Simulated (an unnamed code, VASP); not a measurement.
**Cross-check of WSe2 between VASP and the unnamed code**

Wanted: the spread between two codes on one cell, functional and k mesh. The cell is taken from a series of runs on this material, whose earlier steps may have relaxed, scaled, displaced or heated it; both programs get it as it stands.

Main program and level: unnamed code; plane waves, with VASP 6.6.1 beside it; PBEsol with D3(BJ).

### Step 1. The starting structure

The cell holds 9 atoms: 3 W and 6 Se. Cell: a = 3.234 Å, b = 3.234 Å, c = 56.400 Å, α = 90.0°, β = 90.0°, γ = 120.0°. Vacuum lies along c.

As a file:

```
W Se
1.0
     3.23379    0.00000    0.00000
    -1.61690    2.80055    0.00000
     0.00000    0.00000   56.40000
W Se
3 6
Direct
  0.33333 0.66667 0.17623
  0.66667 0.33333 0.28635
  0.33333 0.66667 0.39646
  0.66667 0.33333 0.14642
  0.66667 0.33333 0.20606
  0.33333 0.66667 0.25656
  0.33333 0.66667 0.31613
  0.66667 0.33333 0.36664
  0.66667 0.33333 0.42627
```

### Step 2. VASP: zone-centre phonons, PBEsol with D3(BJ)

Second derivatives magnify differences that forces hide, and they need a tight electronic threshold.

Lines of VASP's logs that name or quote its potential files are left out.

Input file INCAR:

```
SYSTEM = WSe2
PREC = Accurate
ENCUT = 600
EDIFF = 1E-08
NELM = 120
ISMEAR = 0
SIGMA = 0.01
LREAL = .FALSE.
ALGO = Normal
GGA = PS
IVDW = 12
NBANDS = 36
LASPH = .TRUE.
LORBIT = 11
LWAVE = .FALSE.
LCHARG = .FALSE.
ISIF = 2
LDIPOL = .TRUE.
IDIPOL = 3
DIPOL = 0.5 0.5 0.286
LVHAR = .TRUE.
IBRION = 6
NFREE = 2
POTIM = 0.015
NSW = 1
GGA_COMPAT = .FALSE.
EFERMI = MIDGAP
NELMDL = -8
KPAR = 2
```

Input file POSCAR:

```
WSe2
1.0
    3.2337920188      0.0000000000      0.0000000000
   -1.6168960094      2.8005460389      0.0000000000
    0.0000000000      0.0000000000     56.4000024000
W Se
3 6
Direct
    0.3333333333      0.6666666667      0.1762330096
    0.6666666667      0.3333333333      0.2863475055
    0.3333333333      0.6666666667      0.3964620015
    0.6666666667      0.3333333333      0.1464206567
    0.6666666667      0.3333333333      0.2060575098
    0.3333333333      0.6666666667      0.2565601349
    0.3333333333      0.6666666667      0.3161348762
    0.6666666667      0.3333333333      0.3666375013
    0.6666666667      0.3333333333      0.4262743543
```

Input file KPOINTS:

```
Automatic mesh
0
Gamma
9 9 1
0 0 0
```

PAW data sets: W and Se (PBE family, release 64).

The run is started by

```bash
$ mpirun -np 2 vasp_std
```

Numbers of over 12 decimals in the logs are rounded to 6 here.

What it wrote:

```text
[banner, memory and clock lines left out]
running    2 mpi-ranks, on    1 nodes
 distrk:  each k-point on    1 cores,    2 groups
 distr:  one band on    1 cores,    1 groups

 POSCAR found type information on POSCAR W Se
 POSCAR found :  2 types and       9 ions
|                                                                             |
|               ----> ADVICE to this user running VASP <----                  |
|                                                                             |
|     You enforced a specific xc type in the INCAR file but a different       |
|     [... a line on the potential file left out ...]
|     I HOPE YOU KNOW WHAT YOU ARE DOING!                                     |
|                                                                             |

 LDA part: xc-table for (Slater+PW92), standard interpolation
|                                                                             |
|           W    W    AA    RRRRR   N    N  II  N    N   GGGG   !!!           |
|           W    W   A  A   R    R  NN   N  II  NN   N  G    G  !!!           |
|           W    W  A    A  R    R  N N  N  II  N N  N  G       !!!           |
|           W WW W  AAAAAA  RRRRR   N  N N  II  N  N N  G  GGG   !            |
|           WW  WW  A    A  R   R   N   NN  II  N   NN  G    G                |
|           W    W  A    A  R    R  N    N  II  N    N   GGGG   !!!           |
|                                                                             |
|     One of the lattice vectors is very long (>50 A), but AMIN is rather     |
|     large. This can spoil convergence since charge sloshing might occur     |
|     along the long lattice vector. If problems with convergence are         |
|     observed, try to decrease AMIN to a smaller value (e.g. 0.01).          |
|     Note: This warning only applies if the self-consistency cycle is        |
|     used.                                                                   |
|                                                                             |

 POSCAR, INCAR and KPOINTS ok, starting setup
 FFT: planning ... GRIDC
 FFT: planning ... GRID_SOFT
 FFT: planning ... GRID
 WAVECAR not read
 entering main loop
       N       E                     dE             d eps       ncg     rms          rms(c)
DAV:   1     0.439615035057E+03    0.43962E+03   -0.20315E+04   888   0.127E+03
DAV:   2    -0.121893783535E+02   -0.45180E+03   -0.43649E+03  1320   0.236E+02
DAV:   3    -0.709701081869E+02   -0.58781E+02   -0.58326E+02  1048   0.927E+01
DAV:   4    -0.727620629882E+02   -0.17920E+01   -0.17797E+01  1216   0.189E+01
DAV:   5    -0.728106511448E+02   -0.48588E-01   -0.48504E-01  1292   0.275E+00
DAV:   6    -0.728116812943E+02   -0.10301E-02   -0.10295E-02  1272   0.414E-01
DAV:   7    -0.728117238358E+02   -0.42541E-04   -0.42533E-04  1328   0.662E-02
DAV:   8    -0.728117251839E+02   -0.13481E-05   -0.13471E-05  1288   0.973E-03    0.412E+01
DAV:   9    -0.705526552726E+02    0.22591E+01   -0.93867E+00  1240   0.124E+01    0.169E+01
DAV:  10    -0.701845736730E+02    0.36808E+00   -0.61022E+00  1176   0.104E+01    0.929E+00
DAV:  11    -0.698851083125E+02    0.29947E+00   -0.95479E-01  1208   0.511E+00    0.845E-01
DAV:  12    -0.698814385559E+02    0.36698E-02   -0.11811E-01  1180   0.146E+00    0.438E-01
DAV:  13    -0.698788731675E+02    0.25654E-02   -0.14854E-02  1184   0.601E-01    0.328E-01
DAV:  14    -0.698784877825E+02    0.38539E-03   -0.19383E-03  1104   0.192E-01    0.160E-01
[...]
DAV:  20    -0.698788831765E+02   -0.12661E-03   -0.62672E-06  1044   0.101E-02    0.416E-03
DAV:  21    -0.698789159425E+02   -0.32766E-04   -0.17958E-06  1124   0.466E-03    0.194E-03
DAV:  22    -0.698789474280E+02   -0.31485E-04   -0.10745E-06  1000   0.289E-03    0.272E-03
DAV:  23    -0.698789675570E+02   -0.20129E-04   -0.29454E-07  1060   0.150E-03    0.123E-03
DAV:  24    -0.698789775867E+02   -0.10030E-04   -0.12725E-07  1004   0.102E-03    0.742E-04
DAV:  25    -0.698789837561E+02   -0.61694E-05   -0.12124E-07   880   0.754E-04    0.654E-04
DAV:  26    -0.698789855956E+02   -0.18395E-05   -0.17829E-08   828   0.382E-04    0.390E-04
DAV:  27    -0.698789870036E+02   -0.14081E-05   -0.11803E-08   828   0.279E-04    0.215E-04
[...]
DAV:  10    -0.698762417975E+02   -0.81401E-06   -0.45120E-08  1064   0.131E-03    0.177E-03
DAV:  11    -0.698762498674E+02   -0.80699E-05   -0.40262E-08   984   0.133E-03    0.408E-04
DAV:  12    -0.698762517850E+02   -0.19176E-05   -0.17024E-08   788   0.726E-04    0.183E-04
DAV:  13    -0.698762521073E+02   -0.32231E-06    0.61059E-09   548   0.264E-04    0.175E-04
DAV:  14    -0.698762521008E+02    0.65265E-08    0.75897E-09   552   0.125E-04
  16 F= -.73582287E+02 E0= -.73582287E+02  d E =0.000000E+00
[...]
17 F= -.73582503E+02 E0= -.73582503E+02  d E =0.000000E+00
[...]
18 F= -.73583279E+02 E0= -.73583279E+02  d E =0.000000E+00
[...]
19 F= -.73583279E+02 E0= -.73583279E+02  d E =0.000000E+00
[...]
20 F= -.73582490E+02 E0= -.73582490E+02  d E =0.000000E+00
 Finite differences progress:
  Degree of freedom:  10/ 10
  Displacement:        1/  2
  Total:              19/ 20
 bond charge predicted
       N       E                     dE             d eps       ncg     rms          rms(c)
DAV:   1    -0.698746499787E+02    0.26673E-02   -0.79018E-01   884   0.323E+00    0.339E-01
DAV:   2    -0.698768166989E+02   -0.21667E-02   -0.28842E-02  1144   0.874E-01    0.391E-01
DAV:   3    -0.698768318725E+02   -0.15174E-04   -0.81244E-04  1032   0.151E-01    0.344E-01
DAV:   4    -0.698767744829E+02    0.57390E-04   -0.26604E-04  1192   0.747E-02    0.124E-01
DAV:   5    -0.698767544268E+02    0.20056E-04   -0.91849E-05  1136   0.546E-02    0.400E-02
DAV:   6    -0.698767458455E+02    0.85813E-05   -0.10984E-05  1168   0.236E-02    0.337E-02
DAV:   7    -0.698767372994E+02    0.85461E-05   -0.20206E-05   996   0.208E-02    0.190E-02
DAV:   8    -0.698767365765E+02    0.72291E-06   -0.25892E-06  1144   0.817E-03    0.131E-02
DAV:   9    -0.698767364497E+02    0.12678E-06   -0.11292E-06  1092   0.407E-03    0.781E-03
DAV:  10    -0.698767363410E+02    0.10867E-06   -0.37225E-07  1112   0.425E-03    0.257E-03
DAV:  11    -0.698767363250E+02    0.16044E-07   -0.35264E-07  1160   0.327E-03    0.103E-03
DAV:  12    -0.698767363416E+02   -0.16670E-07   -0.86672E-08   908   0.136E-03    0.879E-04
DAV:  13    -0.698767363907E+02   -0.49028E-07    0.18380E-09   552   0.442E-04    0.627E-04
DAV:  14    -0.698767364448E+02   -0.54144E-07   -0.10346E-09   652   0.779E-04    0.452E-04
DAV:  15    -0.698767364718E+02   -0.27039E-07    0.14581E-09   560   0.425E-04    0.600E-04
DAV:  16    -0.698767364923E+02   -0.20504E-07    0.74144E-09   532   0.170E-04    0.522E-04
DAV:  17    -0.698767365051E+02   -0.12754E-07    0.78345E-09   544   0.117E-04    0.444E-04
DAV:  18    -0.698767365335E+02   -0.28390E-07    0.76203E-09   584   0.964E-05    0.321E-04
DAV:  19    -0.698767365523E+02   -0.18772E-07    0.81098E-09   528   0.651E-05    0.285E-04
DAV:  20    -0.698767365642E+02   -0.11934E-07    0.81441E-09   536   0.388E-05    0.230E-04
DAV:  21    -0.698767365842E+02   -0.19971E-07    0.79429E-09   548   0.568E-05    0.149E-04
DAV:  22    -0.698767366060E+02   -0.21823E-07    0.78425E-09   576   0.658E-05    0.305E-05
DAV:  23    -0.698767366142E+02   -0.82387E-08    0.81057E-09   496   0.473E-05
  21 F= -.73582280E+02 E0= -.73582280E+02  d E =0.000000E+00
 Finite differences progress:
  Degree of freedom:  10/ 10
  Displacement:        2/  2
  Total:              20/ 20
```

[end of part 1 of 3]

[Lines on the potential files, build, host, timing and source positions are cut from VASP's logs without a mark.]

[Logs are printed without paths, hosts, clocks, repeated set-up lines and the standing remarks that a program may print on its own settings, such as how far it seeks lower states.]

[Hosts, paths, dates, database ids (printed as entryN), source tags and the programs' standing remarks are cut or masked in the printed files.]

[VASP runs that did not converge can be left out without a line of their own.]
